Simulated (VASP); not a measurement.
# Sr3O2 (Pm-3m) in VASP: a series of runs

Runs on Sr3O2. Level: PBE. Tasks: single point, relaxation of cell and atoms.

Program: VASP 6.6.1. These are calculated values, not measurements. Logs are shortened: lines on timing, memory, paths and dates and some standing lists are left out, and cuts for length are marked.

## (1) The cell of the first run

Symmetry: Pm-3m, No. 221, cubic system. The conventional cell has a = 5.033 Å, b = 5.033 Å, c = 5.033 Å, α = 90.00°, β = 90.00°, γ = 90.00°. Within 3.3 Å of Sr (site symmetry 4/mmm) lie 2 O at 2.52 Å. O (site symmetry m-3m) has 6 Sr at 2.52 Å within 3.3 Å. Within 4.7 Å of O (site symmetry m-3m) lie 12 Sr at 3.56 Å and 8 O at 4.36 Å.

## (2) Single point, PBE

INCAR

```
  PREC = Accurate
  ENCUT = 520
  EDIFF = 1E-7
  ISMEAR = 0
  SIGMA = 0.1
  LREAL = False
  LASPH = True
  NELM = 100
  ALGO = Normal
  ISIF = 2
  LWAVE = False
  LCHARG = False
  GGA = PE
  NBANDS = 29
```

KPOINTS

```
regular mesh
0
Gamma
  8 8 8
```

POSCAR

```
Sr3O2
1.0
    5.0333409340      0.0000000000      0.0000000000
    0.0000000000      5.0333409340      0.0000000000
    0.0000000000      0.0000000000      5.0333409340
Sr O
3 2
Direct
    0.0000000000      0.5000000000      0.5000000000
    0.5000000000      0.0000000000      0.5000000000
    0.5000000000      0.5000000000      0.0000000000
    0.5000000000      0.5000000000      0.5000000000
    0.0000000000      0.0000000000      0.0000000000
```

Potentials or basis: VASP PAW PBE potentials, release 64 (Sr_sv, O).

Launch:

```console
$ cat potpaw_PBE.64/Sr_sv/POTCAR potpaw_PBE.64/O/POTCAR > POTCAR
$ mpirun -np 1 vasp_std > vasp.out
```

OUTCAR:

```text
PREC = Accurate
   ENCUT = 520
   EDIFF = 1E-7
   ISMEAR = 0
   LREAL = False
   LASPH = True
   NELM = 100
   ISIF = 2
   GGA = PE

 ion  position               nearest neighbor table
   1  0.000  0.500  0.500-   4 2.52   4 2.52   2 3.56   3 3.56   2 3.56   2 3.56   3 3.56   3 3.56
                             3 3.56   2 3.56
   2  0.500  0.000  0.500-   4 2.52   4 2.52   1 3.56   3 3.56   1 3.56   3 3.56   3 3.56   3 3.56
                             1 3.56   1 3.56
   3  0.500  0.500  0.000-   4 2.52   4 2.52   1 3.56   1 3.56   2 3.56   2 3.56   2 3.56   2 3.56
                             1 3.56   1 3.56
   4  0.500  0.500  0.500-   1 2.52   2 2.52   3 2.52   3 2.52   2 2.52   1 2.52
   5  0.000  0.000  0.000-

  LATTYP: Found a simple cubic cell.
 ALAT       =     5.0333409340

  Lattice vectors:

 A1 = (   5.0333409340,   0.0000000000,   0.0000000000)
 A2 = (   0.0000000000,   5.0333409340,   0.0000000000)
 A3 = (   0.0000000000,   0.0000000000,   5.0333409340)

Analysis of symmetry for initial positions (statically):
=====================================================================
 Subroutine PRICEL returns:
 Original cell was already a primitive cell.

 Routine SETGRP: Setting up the symmetry group for a
 simple cubic supercell.

 Subroutine GETGRP returns: Found 48 space group operations
 (whereof 48 operations were pure point group operations)
 out of a pool of 48 trial point group operations.

The static configuration has the point symmetry O_h .

Analysis of symmetry for dynamics (positions and initial velocities):
=====================================================================
 Subroutine PRICEL returns:
 Original cell was already a primitive cell.

 Routine SETGRP: Setting up the symmetry group for a
 simple cubic supercell.

 Subroutine GETGRP returns: Found 48 space group operations
 (whereof 48 operations were pure point group operations)
 out of a pool of 48 trial point group operations.

The dynamic configuration has the point symmetry O_h .

 Subroutine INISYM returns: Found 48 space group operations
 (whereof 48 operations are pure point group operations),
 and found     1 'primitive' translations

----------------------------------------------------------------------------------------

                                     Primitive cell

  volume of cell :     127.5173

  direct lattice vectors                    reciprocal lattice vectors
     5.033340934  0.000000000  0.000000000     0.198675197  0.000000000  0.000000000
     0.000000000  5.033340934  0.000000000     0.000000000  0.198675197  0.000000000
     0.000000000  0.000000000  5.033340934     0.000000000  0.000000000  0.198675197

  length of vectors
     5.033340934  5.033340934  5.033340934     0.198675197  0.198675197  0.198675197

  position of ions in fractional coordinates (direct lattice)
     0.000000000  0.500000000  0.500000000
     0.500000000  0.000000000  0.500000000
     0.500000000  0.500000000  0.000000000
     0.500000000  0.500000000  0.500000000
     0.000000000  0.000000000  0.000000000

  ion indices of the primitive-cell ions
   primitive index   ion index
                 1           1
                 2           2
                 3           3
                 4           4
                 5           5

----------------------------------------------------------------------------------------

 KPOINTS: regular mesh

Automatic generation of k-mesh.
 Grid dimensions read from file:
 generate k-points for:    8    8    8

 Generating k-lattice:

  Cartesian coordinates                     Fractional coordinates (reciprocal lattice)
     0.024834400  0.000000000  0.000000000     0.125000000  0.000000000  0.000000000
     0.000000000  0.024834400  0.000000000     0.000000000  0.125000000  0.000000000
     0.000000000  0.000000000  0.024834400     0.000000000  0.000000000  0.125000000

  Length of vectors
     0.024834400  0.024834400  0.024834400

  Shift w.r.t. Gamma in fractional coordinates (k-lattice)
     0.000000000  0.000000000  0.000000000

 Subroutine IBZKPT returns following result:
 ===========================================

 Found     35 irreducible k-points:

 Following reciprocal coordinates:
            Coordinates               Weight
  0.000000  0.000000  0.000000      1.000000
  0.125000  0.000000  0.000000      6.000000
  0.250000  0.000000  0.000000      6.000000
  0.375000  0.000000  0.000000      6.000000
  0.500000  0.000000  0.000000      3.000000
  0.125000  0.125000  0.000000     12.000000
[... 16 lines left out ...]
  0.375000  0.375000  0.125000     24.000000
  0.500000  0.375000  0.125000     24.000000
 [... further k-points ...]
   k-points           NKPTS =     35   k-points in BZ     NKDIM =     35   number of bands    NBANDS=     29
   number of dos      NEDOS =    301   number of ions     NIONS =      5
   total plane-waves  NPLWV =  64000
   dimension x,y,z NGX =    40 NGY =   40 NGZ =   40
[... 36 lines left out ...]
  Fermi-wavevector in a.u.,A,eV,Ry     =   1.130581  2.136488 17.391141  1.278213
  Thomas-Fermi vector in A             =   2.267278
   LORBIT       =      0    0 simple, 1 ext, 2 COOP (PROOUT), +10 PAW based schemes
   GGA     = PE    functional components
   LHFCALC =     F    Hartree Fock is set to
   AEXX    =    0.0000 exact exchange contribution
   IVDW    =     0    specifies the selected vdW correction
   LEPSILON=     F    determine dielectric tensor
   LRPA    =     F    only Hartree local field effects (RPA)
 non-spin polarized calculation
 Gauss-broadening in eV      SIGMA  =   0.10
  energy-cutoff  :      520.00
  volume of cell :      127.52
 maximum number of plane-waves:      3468
 NGX is ok and might be reduce to    40
   NGX = 19   NGY = 19   NGZ = 19

 number of electron      42.0000006 magnetization

 Free energy of the ion-electron system (eV)
  ---------------------------------------------------
  ext. energy  EPLUGINS =         0.00000000
  ---------------------------------------------------
  free energy    TOTEN  =       -20.51679349 eV

  energy without entropy =      -20.48776213  energy(sigma->0) =      -20.50227781

 E-fermi :   3.6689     XC(G=0):  -8.7981

 val. band max:        3.6655707227   @ k =   0.3750   0.3750   0.2500
 cond. band min:       3.6733963273   @ k =   0.5000   0.5000   0.3750
 fundamental gap:      0.0078256046
 Fermi energy:         3.6689485619

 k-point     1 :       0.0000    0.0000    0.0000
  band No.  band energies     occupation
      1     -33.3861      2.00000
      2     -33.2323      2.00000
      3     -33.2323      2.00000
      4     -16.0218      2.00000
      5     -15.7824      2.00000
      6     -15.7824      2.00000
[... 21 lines left out ...]
     28       7.3099      0.00000
     29       7.3099      0.00000

 k-point     2 :       0.1250    0.0000    0.0000
  band No.  band energies     occupation
      1     -33.3808      2.00000
      2     -33.2373      2.00000
      3     -33.2322      2.00000
      4     -16.2893      2.00000
      5     -15.7672      2.00000
      6     -15.7672      2.00000
[... 21 lines left out ...]
     28       7.1532      0.00000
     29       7.3169      0.00000

 k-point     3 :       0.2500    0.0000    0.0000
  band No.  band energies     occupation
      1     -33.3663      2.00000
      2     -33.2513      2.00000
      3     -33.2321      2.00000
      4     -16.5943      2.00000
      5     -15.7265      2.00000
      6     -15.7265      2.00000
[... 21 lines left out ...]
     28       6.7915      0.00000
     29       7.2466      0.00000

 k-point     4 :       0.3750    0.0000    0.0000
  band No.  band energies     occupation
      1     -33.3469      2.00000
      2     -33.2702      2.00000
      3     -33.2319      2.00000
      4     -16.7963      2.00000
      5     -15.6771      2.00000
      6     -15.6771      2.00000
[... 597 lines left out ...]
     28       5.5833      0.00000
     29       6.0390      0.00000

 k-point    23 :       0.3750    0.3750    0.1250
  band No.  band energies     occupation
      1     -33.3121      2.00000
      2     -33.2741      2.00000
      3     -33.2601      2.00000
      4     -17.3402      2.00000
      5     -15.6257      2.00000
      6     -15.5115      2.00000
[... 21 lines left out ...]
     28       5.7114      0.00000
     29       5.9793      0.00000

 k-point    24 :       0.5000    0.3750    0.1250
  band No.  band energies     occupation
      1     -33.3006      2.00000
      2     -33.2813      2.00000
      3     -33.2640      2.00000
      4     -17.3964      2.00000
      5     -15.6453      2.00000
      6     -15.4867      2.00000
[... 21 lines left out ...]
     28       5.5487      0.00000
     29       5.9935      0.00000

 [... further k-points ...]

------------------------ aborting loop because EDIFF is reached ----------------------------------------

  FORCE on cell =-STRESS in cart. coord.  units (eV):
  Direction    XX          YY          ZZ          XY          YZ          ZX
  --------------------------------------------------------------------------------------
  -------------------------------------------------------------------------------------
  Total        0.1323974      0.1323974      0.1323974      0.0000000      0.0000000      0.0000000
  in kB        1.6634932      1.6634932      1.6634932      0.0000000      0.0000000      0.0000000
  external PRESSURE =       1.6634932 kB  Pullay stress =       0.0000000 kB

 VOLUME and BASIS-vectors are now :
 -----------------------------------------------------------------------------
  energy-cutoff  :      520.00
  volume of cell :      127.52
      direct lattice vectors                 reciprocal lattice vectors
     5.033340934  0.000000000  0.000000000     0.198675197  0.000000000  0.000000000
     0.000000000  5.033340934  0.000000000     0.000000000  0.198675197  0.000000000
     0.000000000  0.000000000  5.033340934     0.000000000  0.000000000  0.198675197

 POSITION                                       TOTAL-FORCE (eV/Angst)
 -----------------------------------------------------------------------------------
      0.00000      2.51667      2.51667         0.000000      0.000000      0.000000
      2.51667      0.00000      2.51667         0.000000      0.000000      0.000000
      2.51667      2.51667      0.00000         0.000000      0.000000      0.000000
      2.51667      2.51667      2.51667         0.000000      0.000000      0.000000
      0.00000      0.00000      0.00000         0.000000      0.000000      0.000000
 -----------------------------------------------------------------------------------
    total drift:                                0.000000      0.000000     -0.000000

  FREE ENERGIE OF THE ION-ELECTRON SYSTEM (eV)
  ---------------------------------------------------
  free  energy   TOTEN  =       -20.5167934872 eV

  energy  without entropy=      -20.4877621274  energy(sigma->0) =      -20.50227781
```

Wall time 2.1 min (1 thread of Intel Xeon Platinum 8259CL at 2.50GHz (Skylake/Cascade Lake), shared host); peak memory 0.3 GiB.

What came out:

| Item | Value |
| --- | --- |
| Free energy | -20.5168 eV |
| Pressure | 0.2 GPa |
| Band gap on the k mesh | zero (band 21 reaches 4.49 eV, above the bottom of band 22 at 3.09 eV) |

## (3) Relaxation of cell and atoms, PBE

This run uses another cell than the first one, of 25.41 Å³/atom, 0.996 times its volume.

INCAR

```
  PREC = Accurate
  ENCUT = 600
  EDIFF = 1E-6
  ISMEAR = 0
  SIGMA = 0.1
  LREAL = False
  LASPH = True
  NELM = 100
  ALGO = Normal
  ISIF = 3
  LWAVE = False
  LCHARG = False
  GGA = PE
  IBRION = 2
  NSW = 100
  EDIFFG = -0.01
```

KPOINTS is that of step 2.

Changes to POSCAR since step 2:

```diff
@@ -2,5 +2,5 @@
 1.0
-    5.0333409340      0.0000000000      0.0000000000
-    0.0000000000      5.0333409340      0.0000000000
-    0.0000000000      0.0000000000      5.0333409340
+    5.0270689933      0.0000000000      0.0000000000
+    0.0000000000      5.0270689933      0.0000000000
+    0.0000000000      0.0000000000      5.0270689933
 Sr O
```

Potentials or basis: VASP PAW PBE potentials, release 64 (Sr_sv, O).

Launch:

```console
$ cat potpaw_PBE.64/Sr_sv/POTCAR potpaw_PBE.64/O/POTCAR > POTCAR
$ mpirun -np 1 vasp_std > vasp.out
```

It took 3.7 min on 1 thread of Intel Xeon Platinum 8259CL at 2.50GHz (Skylake/Cascade Lake), shared host; peak memory 0.32 GiB.

The run converged. Its results:

- Free energy: -20.5169 eV
- Relaxed volume: 25.58 Å³/atom
- Relaxed cell: a = 5.038 Å, b = 5.038 Å, c = 5.038 Å, α = 90.00°, β = 90.00°, γ = 90.00°
- Space group after relaxing (to 0.05 Å): Pm-3m (No. 221)
- Energy gained by relaxing: 0.2 meV/atom
- Ionic steps: 2
- Pressure after relaxing: 0.1 GPa

Step by step:
| step | energy change (eV) | largest force (eV/Å) | pressure (GPa) | volume (Å³) |
| --- | --- | --- | --- | --- |
| 1 | 0.0000 | 0.0000 | 0.30 | 127.04 |
| 2 | -0.0010 | 0.0000 | 0.06 | 127.91 |

Final structure:
```
Sr O
1.0
     5.03850    0.00000    0.00000
     0.00000    5.03850    0.00000
     0.00000    0.00000    5.03850
Sr O
3 2
Direct
  0.00000 0.50000 0.50000
  0.50000 0.00000 0.50000
  0.50000 0.50000 0.00000
  0.50000 0.50000 0.50000
  0.00000 0.00000 0.00000
```

Levels at points of the mesh, in eV from the Fermi level:
```csv
k point,band 19,band 20,band 21,band 22,band 23,band 24
"(0.00, 0.00, 0.00)",-2.49,-2.49,-2.49,-0.58,-0.58,-0.22
"(0.50, 0.00, 0.00)",-2.67,-2.67,-0.63,0.07,0.15,0.81
"(0.50, 0.50, 0.00)",-3.03,-2.78,0.81,1.06,1.06,1.53
"(0.50, 0.50, 0.50)",-2.72,-2.72,-0.10,0.48,0.48,0.48
```

Caveat: the bands computed are all filled at some k points, so no gap is given.

## (4) Single point, PBE

This run uses another cell than the first one, of 25.41 Å³/atom, 0.996 times its volume.

INCAR

```
SYSTEM = Sr3O2
PREC = Accurate
ENCUT = 520
EDIFF = 1E-6
ISMEAR = 0
SIGMA = 0.1
LREAL = .FALSE.
LASPH = .TRUE.
NELM = 80
ALGO = Normal
ISIF = 2
LWAVE = .FALSE.
LCHARG = .TRUE.
GGA = PE
LELF = .TRUE.
LVHAR = .TRUE.
NBANDS = 29
```

KPOINTS

```
regular mesh
0
G
  4 4 4
  0 0 0
```

POSCAR is that of step 3.

Launch:

```console
$ cat potpaw_PBE.64/Sr_sv/POTCAR potpaw_PBE.64/O/POTCAR > POTCAR
$ mpirun -np 1 vasp_std > vasp.out
```

Run time: 60 s. Hardware: 1 thread of AMD EPYC 7R13, shared host; peak memory 0.21 GiB.

It converged, with:

| Quantity | Value |
| --- | --- |
| Free energy | -20.5063 eV |
| Pressure | 0.1 GPa |
| Band gap on the k mesh | zero (band 21 reaches 4.51 eV, above the bottom of band 22 at 3.11 eV) |

Levels at points of the mesh, in eV from the Fermi level:
| k point | band 19 | band 20 | band 21 | band 22 | band 23 | band 24 |
| --- | --- | --- | --- | --- | --- | --- |
| (0.00, 0.00, 0.00) | -2.53 | -2.53 | -2.53 | -0.58 | -0.58 | -0.21 |
| (0.50, 0.00, 0.00) | -2.71 | -2.71 | -0.62 | 0.07 | 0.16 | 0.81 |
| (0.50, 0.50, 0.00) | -3.07 | -2.82 | 0.82 | 1.07 | 1.07 | 1.54 |
| (0.50, 0.50, 0.50) | -2.76 | -2.76 | -0.10 | 0.50 | 0.50 | 0.50 |

## (5) Relaxation of cell and atoms, PBE

This run uses another cell than the first one, of 15.14 Å³/atom, 0.594 times its volume.

INCAR

```
  PREC = Accurate
  ENCUT = 600
  EDIFF = 1E-6
  ISMEAR = 0
  SIGMA = 0.1
  LREAL = F
  LASPH = T
  NELM = 100
  ALGO = Normal
  ISIF = 3
  LWAVE = F
  LCHARG = F
  GGA = PE
  IBRION = 2
  NSW = 90
  EDIFFG = -0.04
```

KPOINTS

```
regular mesh
0
Gamma
  4 4 4
```

Changes to POSCAR since step 4:

```diff
@@ -2,5 +2,5 @@
 1.0
-    5.0270689933      0.0000000000      0.0000000000
-    0.0000000000      5.0270689933      0.0000000000
-    0.0000000000      0.0000000000      5.0270689933
+    4.2305399700      0.0000000000      0.0000000000
+    0.0000000000      4.2305399700      0.0000000000
+    0.0000000000      0.0000000000      4.2305399700
 Sr O
```

Launch:

```console
$ cat potpaw_PBE.64/Sr_sv/POTCAR potpaw_PBE.64/O/POTCAR > POTCAR
$ mpirun -np 1 vasp_std > vasp.out
```

Wall time 3.6 min (1 thread of AMD EPYC 7R13, shared host); peak memory 0.19 GiB.

It converged, with:

| Item | Value |
| --- | --- |
| Free energy | -20.4152 eV |
| Relaxed volume | 25.04 Å³/atom |
| Relaxed cell | a = 5.003 Å, b = 5.003 Å, c = 5.003 Å, α = 90.00°, β = 90.00°, γ = 90.00° |
| Space group after relaxing (to 0.05 Å) | Pm-3m (No. 221) |
| Energy gained by relaxing | 1135.7 meV/atom |
| Ionic steps | 4 |
| Pressure after relaxing | -0.1 GPa |

The path:
```
step  energy change (eV)  largest force (eV/Å)  pressure (GPa)  volume (Å³)
   1              0.0000                0.0000           53.89        75.72
   2             -5.2786                0.0000           -5.57       146.37
   3             -5.6726                0.0000            0.82       122.76
   4             -5.6783                0.0000           -0.06       125.22
```

Final structure:
```yaml
crystal:
  lattice:
    - [5.00291, 0.00000, 0.00000]
    - [0.00000, 5.00291, 0.00000]
    - [0.00000, 0.00000, 5.00291]
  atoms:
    - { symbol: Sr, position: [0.00000, 0.50000, 0.50000] }
    - { symbol: Sr, position: [0.50000, 0.00000, 0.50000] }
    - { symbol: Sr, position: [0.50000, 0.50000, 0.00000] }
    - { symbol: O, position: [0.50000, 0.50000, 0.50000] }
    - { symbol: O, position: [0.00000, 0.00000, 0.00000] }
```

Levels at points of the mesh, in eV from the Fermi level:
```csv
k point,band 18,band 19,band 20,band 21,band 22,band 23,band 24,band 25
"(0.00, 0.00, 0.00)",-2.58,-2.58,-2.58,-2.57,-0.61,-0.61,-0.25,-0.25
"(0.50, 0.00, 0.00)",-3.57,-2.77,-2.77,-0.61,0.07,0.13,0.80,1.41
"(0.50, 0.50, 0.00)",-3.12,-3.12,-2.88,0.84,1.09,1.09,1.53,1.65
"(0.50, 0.50, 0.50)",-2.81,-2.81,-2.81,-0.12,0.50,0.50,0.50,1.94
```

Caveat: the k points lie up to 0.31 Å⁻¹ apart in the final cell; the volume moved by over 15 % at a fixed basis, so the end points are rough; the bands computed are all filled at some k points, so no gap is given.

## (6) The runs side by side

```csv
task,cell,k mesh,cutoff (eV),gap on the mesh (eV),pressure (GPa),relaxed volume (Å³/atom)
single point,"a = 5.033 Å, 5 atoms",8 × 8 × 8,520,none,0.2,-
relaxation of cell and atoms,"relaxed from a = 5.027 Å, 5 atoms",8 × 8 × 8,600,-,0.1,25.58
single point,"a = 5.027 Å, 5 atoms",4 × 4 × 4,520,none,0.1,-
relaxation of cell and atoms,"relaxed from a = 4.231 Å, 5 atoms",4 × 4 × 4,600,-,-0.1,25.04
```

Alike in all rows: level PBE; potentials or basis VASP PAW PBE potentials, release 64 (Sr_sv, O); no spin polarisation; smearing gaussian 0.1 eV.

Caveats: some runs use coarse meshes; the bands computed are all filled at some k points, so no gap is given (some runs); the volume moved by over 15 % at a fixed basis, so the end points are rough (some runs).

Total energies depend on the potentials used, so only differences within one code and one set of settings carry meaning.

The «fundamental gap» in VASP's log is the distance between the sampled levels on either side of the Fermi energy, which even a metal has on a finite mesh.

A closer look at the VASP input:

There is a warning in the output of some of the VASP runs behind these results:

```
Your highest band is occupied at some k-points! Unless you are
performing a calculation for an insulator or semiconductor, without
unoccupied bands, you have included TOO FEW BANDS!! Please increase
the parameter NBANDS in file INCAR to ensure that the highest band
is unoccupied at all k-points. It is always recommended to include
a few unoccupied bands to accelerate the convergence of
molecular-dynamics runs (even for insulators or semiconductors),
since the presence of unoccupied bands improves wavefunction
prediction and helps to suppress 'band-crossings'.
```

With so few bands the highest one wasn't always empty. A run without an empty band can't tell whether further states should be occupied, and if they should, its results are off.

The runs in the next table were repeated with the change shown and all else as before. The warning no longer appears. No other runs are compared here.

| run | change | quantity | first run | second run |
| --- | --- | --- | --- | --- |
| Sr3O2, PBE, 4×4×4 mesh | NBANDS default → 35 | energy per atom, σ → 0 (eV) | -4.0805 | -4.0820 |
| Sr3O2, PBE, 8×8×8 mesh | NBANDS default → 35 | energy per atom, σ → 0 (eV) | -4.1005 | -4.1009 |

The values in the table hardly move, which could only be known by checking.

All runs used VASP 6.6.1, the later ones in a build with local bug fixes. The second runs took 84 s to 168 s each on one core of an Intel Xeon, on a shared host.
